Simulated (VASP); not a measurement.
# Li2Se (Fm-3m) in VASP: notebook

Runs on Li2Se. Level: r2SCAN. Tasks: phonons.

Everything below comes from runs of VASP 6.6.1. Logs are shortened: lines on timing, memory, paths and dates and some standing lists are left out, and cuts for length are marked.

### 1 The cell of the first run

It takes space group Fm-3m (No. 225, cubic). The conventional cell has a = 5.493 Å, b = 5.493 Å, c = 5.493 Å, α = 90.00°, β = 90.00°, γ = 90.00°. Within 3.1 Å of Li (site symmetry -43m) lie 4 Se at 2.38 Å and 6 Li at 2.75 Å. Within 3.1 Å of Se (site symmetry m-3m) lie 8 Li at 2.38 Å.

### 2 Phonons, r2SCAN

Input file INCAR:

```
  PREC = Accurate
  ENCUT = 830
  EDIFF = 1E-8
  ISMEAR = 0
  SIGMA = 0.01
  LREAL = F
  LASPH = T
  NELM = 120
  ALGO = Normal
  ISIF = 2
  LWAVE = F
  LCHARG = T
  METAGGA = R2SCAN
  LMIXTAU = T
  IBRION = 6
  NFREE = 2
  POTIM = 0.015
  NSW = 1
  GGA_COMPAT = F
```

Input file KPOINTS:

```
Automatic mesh
0
Gamma
  8 8 8
```

Input file POSCAR:

```
Li2Se
1.0
    2.7463580022      2.7463580022      0.0000000000
   -2.7463580022      2.7463580022      0.0000000000
    0.0000000000      2.7463580022      2.7463580022
Li Se
2 1
Direct
    0.2500000000      0.7500000000      0.5000000000
    0.7500000000      0.2500000000      0.5000000000
    0.0000000000      0.0000000000      0.0000000000
```

Potentials or basis: VASP PAW PBE potentials, release 64 (Li_sv, Se).

Command:

```
cat potpaw_PBE.64/Li_sv/POTCAR potpaw_PBE.64/Se/POTCAR > POTCAR
mpirun -np 1 vasp_std > vasp.out
```

OUTCAR:

```text
PREC = Accurate
   ENCUT = 830
   EDIFF = 1E-8
   ISMEAR = 0
   LREAL = F
   LASPH = T
   NELM = 120
   ISIF = 2
   METAGGA = R2SCAN
   IBRION = 6
   NFREE = 2
   POTIM = 0.015
   NSW = 1

 ion  position               nearest neighbor table
   1  0.250  0.750  0.500-   3 2.38   3 2.38   3 2.38   3 2.38
   2  0.750  0.250  0.500-   3 2.38   3 2.38   3 2.38   3 2.38
   3  0.000  0.000  0.000-   2 2.38   1 2.38   1 2.38   2 2.38   1 2.38   2 2.38   2 2.38   1 2.38

  LATTYP: Found a face centered cubic cell.
 ALAT       =     5.4927160044

  Lattice vectors:

 A1 = (   0.0000000000,   2.7463580022,   2.7463580022)
 A2 = (   2.7463580022,   0.0000000000,   2.7463580022)
 A3 = (   2.7463580022,   2.7463580022,   0.0000000000)

Analysis of symmetry for initial positions (statically):
=====================================================================
 Subroutine PRICEL returns:
 Original cell was already a primitive cell.

 Routine SETGRP: Setting up the symmetry group for a
 face centered cubic supercell.

 Subroutine GETGRP returns: Found 48 space group operations
 (whereof 48 operations were pure point group operations)
 out of a pool of 48 trial point group operations.

The static configuration has the point symmetry O_h .

Analysis of symmetry for dynamics (positions and initial velocities):
=====================================================================
 Subroutine PRICEL returns:
 Original cell was already a primitive cell.

 Routine SETGRP: Setting up the symmetry group for a
 face centered cubic supercell.

 Subroutine GETGRP returns: Found 48 space group operations
 (whereof 48 operations were pure point group operations)
 out of a pool of 48 trial point group operations.

The dynamic configuration has the point symmetry O_h .

 Subroutine INISYM returns: Found 48 space group operations
 (whereof 48 operations are pure point group operations),
 and found     1 'primitive' translations

----------------------------------------------------------------------------------------

                                     Primitive cell

  volume of cell :      41.4287

  direct lattice vectors                    reciprocal lattice vectors
     2.746358002  2.746358002  0.000000000     0.182059294  0.182059294 -0.182059294
    -2.746358002  2.746358002  0.000000000    -0.182059294  0.182059294 -0.182059294
     0.000000000  2.746358002  2.746358002     0.000000000  0.000000000  0.364118589

  length of vectors
     3.883936734  3.883936734  3.883936734     0.315335948  0.315335948  0.364118589

  position of ions in fractional coordinates (direct lattice)
     0.250000000  0.750000000  0.500000000
     0.750000000  0.250000000  0.500000000
     0.000000000  0.000000000  0.000000000

  ion indices of the primitive-cell ions
   primitive index   ion index
                 1           1
                 2           2
                 3           3

----------------------------------------------------------------------------------------

 KPOINTS: Automatic mesh

Automatic generation of k-mesh.
 Grid dimensions read from file:
 generate k-points for:    8    8    8

 Generating k-lattice:

  Cartesian coordinates                     Fractional coordinates (reciprocal lattice)
     0.022757412  0.022757412 -0.022757412     0.125000000  0.000000000  0.000000000
    -0.022757412  0.022757412 -0.022757412     0.000000000  0.125000000  0.000000000
     0.000000000  0.000000000  0.045514824     0.000000000  0.000000000  0.125000000

  Length of vectors
[... 64 lines left out ...]
   TEBEG  =    0.0;   TEEND  =   0.0 temperature during run
   PSTRESS=    0.0 pullay stress
   NELECT =      12.0000    total number of electrons
   NUPDOWN=      -1.0000    fix difference up-down
   EMIN   =  10.00;   EMAX   =-10.00  energy-range for DOS
   EFERMI =   0.00;   METHOD = LEGACY
   ISMEAR =     0;   SIGMA  =   0.01  broadening in eV -4-tet -1-fermi 0-gaus
   EFERMI_NEDOS =   21; number of points for ismear=-14 and -15
   IALGO  =     38    algorithm
   IMIX   =      4    mixing-type and parameters
     AMIX     =   0.40;   BMIX     =  1.00
     AMIX_MAG =   1.60;   BMIX_MAG =  1.00
  volume/ion in A,a.u.               =      13.81        93.19
  Fermi-wavevector in a.u.,A,eV,Ry     =   1.083182  2.046917 15.963487  1.173283
  Thomas-Fermi vector in A             =   2.219242
   LORBIT       =      0    0 simple, 1 ext, 2 COOP (PROOUT), +10 PAW based schemes
   METAGGA = R2SCAN    functional components
   LHFCALC =     F    Hartree Fock is set to
   AEXX    =    0.0000 exact exchange contribution
   IVDW    =     0    specifies the selected vdW correction
   LEPSILON=     F    determine dielectric tensor
   LRPA    =     F    only Hartree local field effects (RPA)
 finite differences with symmetry
 non-spin polarized calculation
 Gauss-broadening in eV      SIGMA  =   0.01
  energy-cutoff  :      830.00
  volume of cell :       41.43
 maximum number of plane-waves:      2272
   NGX = 19   NGY = 19   NGZ = 19

--------------------------------------- Ionic step        1  -------------------------------------------

 number of electron      12.0000002 magnetization

 Free energy of the ion-electron system (eV)
  ---------------------------------------------------
  ext. energy  EPLUGINS =         0.00000000
  ---------------------------------------------------
  free energy    TOTEN  =       -22.98305978 eV

  energy without entropy =      -22.98305978  energy(sigma->0) =      -22.98305978

------------------------ aborting loop because EDIFF is reached ----------------------------------------

  FORCE on cell =-STRESS in cart. coord.  units (eV):
  Direction    XX          YY          ZZ          XY          YZ          ZX
  --------------------------------------------------------------------------------------
  -------------------------------------------------------------------------------------
  Total        3.8641704      3.8641704      3.8641704      0.0000000      0.0000000      0.0000000
  in kB      149.4395010    149.4395010    149.4395010      0.0000000      0.0000000      0.0000000
  external PRESSURE =     149.4395010 kB  Pullay stress =       0.0000000 kB
[... 135 lines left out ...]
--------------------------------------- Ionic step        5  -------------------------------------------

 number of electron      12.0000002 magnetization

 Free energy of the ion-electron system (eV)
  ---------------------------------------------------
  ext. energy  EPLUGINS =         0.00000000
  ---------------------------------------------------
  free energy    TOTEN  =       -22.98214189 eV

  energy without entropy =      -22.98214189  energy(sigma->0) =      -22.98214189

 E-fermi :   2.5450     XC(G=0):  -9.7209

 val. band max:        2.4796903136   @ k =   0.0000   0.0000   0.0000
 cond. band min:       5.6355805759   @ k =   0.0000  -1.0000  -0.5000
 fundamental gap:      3.1558902624
 Fermi energy:         2.5449981059

 k-point     1 :       0.0000    0.0000    0.0000
  band No.  band energies     occupation
      1     -43.3861      2.00000
      2     -43.3185      2.00000
      3     -10.1712      2.00000
      4       2.4788      2.00000
      5       2.4788      2.00000
      6       2.4797      2.00000
      7       7.9790      0.00000
      8       8.8301      0.00000
      9       8.8305      0.00000
     10       8.8305      0.00000
[... 287 lines left out ...]
 k-point    24 :       0.5000    0.2500    0.1250
  band No.  band energies     occupation
      1     -43.3500      2.00000
      2     -43.3499      2.00000
      3      -9.4537      2.00000
      4      -1.1028      2.00000
      5       0.6906      2.00000
      6       1.1126      2.00000
      7       8.6693      0.00000
      8       9.7630      0.00000
      9      11.9354      0.00000
     10      12.7433      0.00000

 [... further k-points ...]

------------------------ aborting loop because EDIFF is reached ----------------------------------------

  FORCE on cell =-STRESS in cart. coord.  units (eV):
  Direction    XX          YY          ZZ          XY          YZ          ZX
  --------------------------------------------------------------------------------------
  -------------------------------------------------------------------------------------
  Total        3.8643258      3.8675279      3.8675279      0.0000000      0.0000000     -0.0000000
  in kB      149.4455093    149.5693478    149.5693478      0.0000000      0.0000000     -0.0000000
  external PRESSURE =     149.5280683 kB  Pullay stress =       0.0000000 kB
[... 18 lines left out ...]
  FREE ENERGIE OF THE ION-ELECTRON SYSTEM (eV)
  ---------------------------------------------------
  free  energy   TOTEN  =       -22.9821418852 eV

  energy  without entropy=      -22.9821418852  energy(sigma->0) =      -22.98214189

 INTERNAL STRAIN TENSORS FROM DISPLACED ATOMS
 ============================================

 INTERNAL STRAIN TENSOR FOR ION    1 for displacements in x,y,z  (eV/Angst):
          X           Y           Z          XY          YZ          ZX
  --------------------------------------------------------------------------------
  x     0.00000     0.00000     0.00000    -0.00000    -4.63051     0.00000
  y     0.00000    -0.00000     0.00000     0.00000    -0.00000    -4.63051
  z     0.00000     0.00000     0.00000    -4.63051     0.00000    -0.00000

 INTERNAL STRAIN TENSOR FOR ION    3 for displacements in x,y,z  (eV/Angst):
          X           Y           Z          XY          YZ          ZX
  --------------------------------------------------------------------------------
  x     0.00000     0.00000     0.00000     0.00000     0.00000     0.00000
  y     0.00000     0.00000     0.00000     0.00000     0.00000     0.00000
  z     0.00000     0.00000     0.00000     0.00000     0.00000     0.00000

 Eigenvectors and eigenvalues of the dynamical matrix
 ----------------------------------------------------

   1 f  =   12.950978 THz    81.373397 2PiTHz  431.998138 cm-1    53.560919 meV
             X         Y         Z           dx          dy          dz
     -1.373179  4.119537  1.373179    -0.079334    0.043710    0.701281
      1.373179  4.119537  1.373179     0.079334   -0.043710   -0.701281
      0.000000  0.000000  0.000000    -0.000000    0.000000    0.000000
[... 43 lines left out ...]
   9 f/i=    0.248919 THz     1.564003 2PiTHz    8.303036 cm-1     1.029445 meV
             X         Y         Z           dx          dy          dz
     -1.373179  4.119537  1.373179     0.225271    0.000181    0.178696
      1.373179  4.119537  1.373179     0.225271    0.000181    0.178696
      0.000000  0.000000  0.000000     0.715742    0.000576    0.567763

 ELASTIC MODULI CONTR FROM IONIC RELAXATION (kBar)
 Direction    XX          YY          ZZ          XY          YZ          ZX
 --------------------------------------------------------------------------------
 XX          -0.0000     -0.0000     -0.0000      0.0000      0.0000      0.0000
 YY          -0.0000     -0.0000     -0.0000      0.0000      0.0000     -0.0000
 ZZ          -0.0000     -0.0000     -0.0000     -0.0000      0.0000      0.0000
 XY           0.0000      0.0000     -0.0000   -344.7263      0.0000      0.0000
 YZ           0.0000      0.0000      0.0000      0.0000   -344.7263     -0.0000
 ZX           0.0000     -0.0000      0.0000      0.0000     -0.0000   -344.7263
 --------------------------------------------------------------------------------
```

Run time: 13 min. Hardware: 1 thread of Intel Xeon Platinum 8488C (Sapphire Rapids), shared host; peak memory 0.3 GiB.

Results:

```
Highest phonon frequency at Γ, LO-TO splitting left out : 432 cm⁻¹
```

Phonon frequencies in cm⁻¹ (negative: imaginary):
| q point | frequencies |
| --- | --- |
| (0.000, 0.000, 0.000) | -8 -8 -8 416 416 416 432 432 432 |

Caveat: the cell stands under pressure or tension, which shifts response properties; the PAW data sets were made with another functional, which shifts forces and pressure a little.

### 3 Phonons, r2SCAN

This run uses another cell than the first one, of 14.72 Å³/atom.

Input file INCAR:

```
SYSTEM = Li2Se
ALGO = Normal ; EDIFF = 1E-8
ENCUT = 830 ; GGA_COMPAT = .False.
IBRION = 6 ; ISIF = 2
ISMEAR = 0 ; LASPH = .True.
LCHARG = .False. ; LMIXTAU = .True.
LREAL = .False. ; LWAVE = .False.
METAGGA = R2SCAN ; NELM = 120
NFREE = 2 ; NSW = 1
POTIM = 0.015 ; PREC = Accurate
SIGMA = 0.01
```

Input file KPOINTS:

```
k-points
0
Gamma
  8 8 8
  0 0 0
```

Input file POSCAR:

```
Li2Se
1.0
    2.8055067867      2.8055067867      0.0000000000
   -2.8055067867      2.8055067867      0.0000000000
    0.0000000000      2.8055067867      2.8055067867
Li Se
2 1
Direct
    0.2500000000      0.7500000000      0.5000000000
    0.7500000000      0.2500000000      0.5000000000
    0.0000000000      0.0000000000      0.0000000000
```

Potentials or basis: VASP PAW PBE potentials, release 64 (Li_sv, Se).

Command:

```
cat potpaw_PBE.64/Li_sv/POTCAR potpaw_PBE.64/Se/POTCAR > POTCAR
mpirun -np 1 vasp_std > vasp.out
```

OUTCAR:

```text
SYSTEM = Li2Se
   EDIFF = 1E-8
   ENCUT = 830
   IBRION = 6
   ISIF = 2
   ISMEAR = 0
   LASPH = .True.
   LREAL = .False.
   METAGGA = R2SCAN
   NELM = 120
   NFREE = 2
   NSW = 1
   POTIM = 0.015
   PREC = Accurate

 ion  position               nearest neighbor table
   1  0.250  0.750  0.500-   3 2.43   3 2.43   3 2.43   3 2.43
   2  0.750  0.250  0.500-   3 2.43   3 2.43   3 2.43   3 2.43
   3  0.000  0.000  0.000-   2 2.43   1 2.43   1 2.43   2 2.43   1 2.43   2 2.43   2 2.43   1 2.43

  LATTYP: Found a face centered cubic cell.
 ALAT       =     5.6110135734

  Lattice vectors:

 A1 = (   0.0000000000,   2.8055067867,   2.8055067867)
 A2 = (   2.8055067867,   0.0000000000,   2.8055067867)
 A3 = (   2.8055067867,   2.8055067867,   0.0000000000)

Analysis of symmetry for initial positions (statically):
=====================================================================
 Subroutine PRICEL returns:
[... 661 lines left out ...]
  in kB       94.8214681     94.9163063     94.9163063     -0.0000000      0.0000000      0.0000000
  external PRESSURE =      94.8846935 kB  Pullay stress =       0.0000000 kB
[... 18 lines left out ...]
  FREE ENERGIE OF THE ION-ELECTRON SYSTEM (eV)
  ---------------------------------------------------
  free  energy   TOTEN  =       -23.1926528584 eV

  energy  without entropy=      -23.1926528584  energy(sigma->0) =      -23.19265286

 INTERNAL STRAIN TENSORS FROM DISPLACED ATOMS
 ============================================

 INTERNAL STRAIN TENSOR FOR ION    1 for displacements in x,y,z  (eV/Angst):
          X           Y           Z          XY          YZ          ZX
  --------------------------------------------------------------------------------
  x     0.00000     0.00000     0.00000     0.00000    -4.14214     0.00000
  y     0.00000     0.00000     0.00000     0.00000     0.00000    -4.14214
  z     0.00000     0.00000     0.00000    -4.14214    -0.00000     0.00000

 INTERNAL STRAIN TENSOR FOR ION    3 for displacements in x,y,z  (eV/Angst):
          X           Y           Z          XY          YZ          ZX
  --------------------------------------------------------------------------------
  x     0.00000     0.00000     0.00000     0.00000     0.00000     0.00000
  y     0.00000     0.00000     0.00000     0.00000     0.00000     0.00000
  z     0.00000     0.00000     0.00000     0.00000     0.00000     0.00000

 Eigenvectors and eigenvalues of the dynamical matrix
 ----------------------------------------------------

   1 f  =   14.110548 THz    88.659189 2PiTHz  470.677222 cm-1    58.356512 meV
             X         Y         Z           dx          dy          dz
     -1.402753  4.208260  1.402753     0.696967    0.119320   -0.000000
      1.402753  4.208260  1.402753    -0.696967   -0.119320    0.000000
      0.000000  0.000000  0.000000     0.000000    0.000000    0.000000
[... 43 lines left out ...]
   9 f/i=    0.034576 THz     0.217247 2PiTHz    1.153329 cm-1     0.142994 meV
             X         Y         Z           dx          dy          dz
     -1.402753  4.208260  1.402753     0.012965    0.062857   -0.265016
      1.402753  4.208260  1.402753     0.012965    0.062857   -0.265016
      0.000000  0.000000  0.000000     0.043869    0.212688   -0.896735

 ELASTIC MODULI CONTR FROM IONIC RELAXATION (kBar)
 Direction    XX          YY          ZZ          XY          YZ          ZX
 --------------------------------------------------------------------------------
 XX          -0.0000     -0.0000     -0.0000      0.0000      0.0000      0.0000
 YY          -0.0000     -0.0000     -0.0000      0.0000      0.0000      0.0000
 ZZ          -0.0000     -0.0000     -0.0000      0.0000      0.0000      0.0000
 XY           0.0000      0.0000      0.0000   -217.9824      0.0000     -0.0000
 YZ           0.0000      0.0000      0.0000      0.0000   -217.9824     -0.0000
 ZX           0.0000      0.0000      0.0000     -0.0000     -0.0000   -217.9824
 --------------------------------------------------------------------------------
```

OSZICAR:

```text
N       E                     dE             d eps       ncg     rms          rms(c)
DAV:   1     0.396540325226E+02    0.39654E+02   -0.78270E+03   580   0.173E+03
DAV:   2    -0.180611523155E+02   -0.57715E+02   -0.55059E+02   730   0.258E+02
DAV:   3    -0.246238079686E+02   -0.65627E+01   -0.65398E+01   978   0.664E+01
DAV:   4    -0.249483415935E+02   -0.32453E+00   -0.32362E+00   864   0.152E+01
[... 100 lines left out ...]
DAV:  10    -0.231926529518E+02   -0.87079E-07   -0.81680E-08  1258   0.473E-03    0.287E-04
DAV:  11    -0.231926529111E+02    0.40697E-07   -0.93476E-09  1008   0.129E-03    0.120E-04
DAV:  12    -0.231926528850E+02    0.26139E-07   -0.14153E-09   644   0.675E-04    0.761E-05
DAV:  13    -0.231926528638E+02    0.21225E-07   -0.12348E-09   638   0.642E-04    0.368E-05
DAV:  14    -0.231926528584E+02    0.53711E-08   -0.52715E-10   632   0.399E-04
   5 F= -.23192653E+02 E0= -.23192653E+02  d E =-.818260E-53
```

Run time: 22 min. Hardware: 1 thread of Intel Xeon Platinum 8488C (Sapphire Rapids), shared host; peak memory 0.34 GiB.

Results:

```yaml
Highest_phonon_frequency_at_Γ_LO-TO_splitting_left_out: 471 cm⁻¹
```

Phonon frequencies in cm⁻¹ (negative: imaginary):
| q point | frequencies |
| --- | --- |
| (0.000, 0.000, 0.000) | -1 -1 -1 396 396 396 471 471 471 |

Caveat: the cell stands under pressure or tension, which shifts response properties; the PAW data sets were made with another functional, which shifts forces and pressure a little.

(Continued in part 2 of 2.)

Checking the settings:

A setting needs another look in some of the VASP runs behind these results. r²SCAN is sensitive to the real-space grid, which ENCUT sets, and second derivatives magnify grid errors. So frequencies from this cutoff have to be checked at higher ones.

Each run in the table below was done again with the change shown and all else as before, and then once more to test whether that is enough. No other runs are compared here.

| run | change | quantity | first run | second run | third run |
| --- | --- | --- | --- | --- | --- |
| Li2Se, r2SCAN, 8×8×8 mesh, input cell of 13.81 Å³ per atom | ENCUT 830 → 1080, then ENCUT 1380 | highest mode of the calculated cell (cm⁻¹) | 432 | 541 | 479 |
| Li2Se, r2SCAN, 8×8×8 mesh, input cell of 14.72 Å³ per atom | ENCUT 830 → 1080, then ENCUT 1380 | highest mode of the calculated cell (cm⁻¹) | 471 | 498 | 497 |

The first change moves the values by up to 109 cm⁻¹, and the next by up to 62 cm⁻¹, which is a guide to the uncertainty that this setting still leaves.

All runs used VASP 6.6.1, the later ones in a build with local bug fixes that don't change this comparison. The second runs took 18 min to 65 min each on one core of an Intel Xeon, on a shared host.
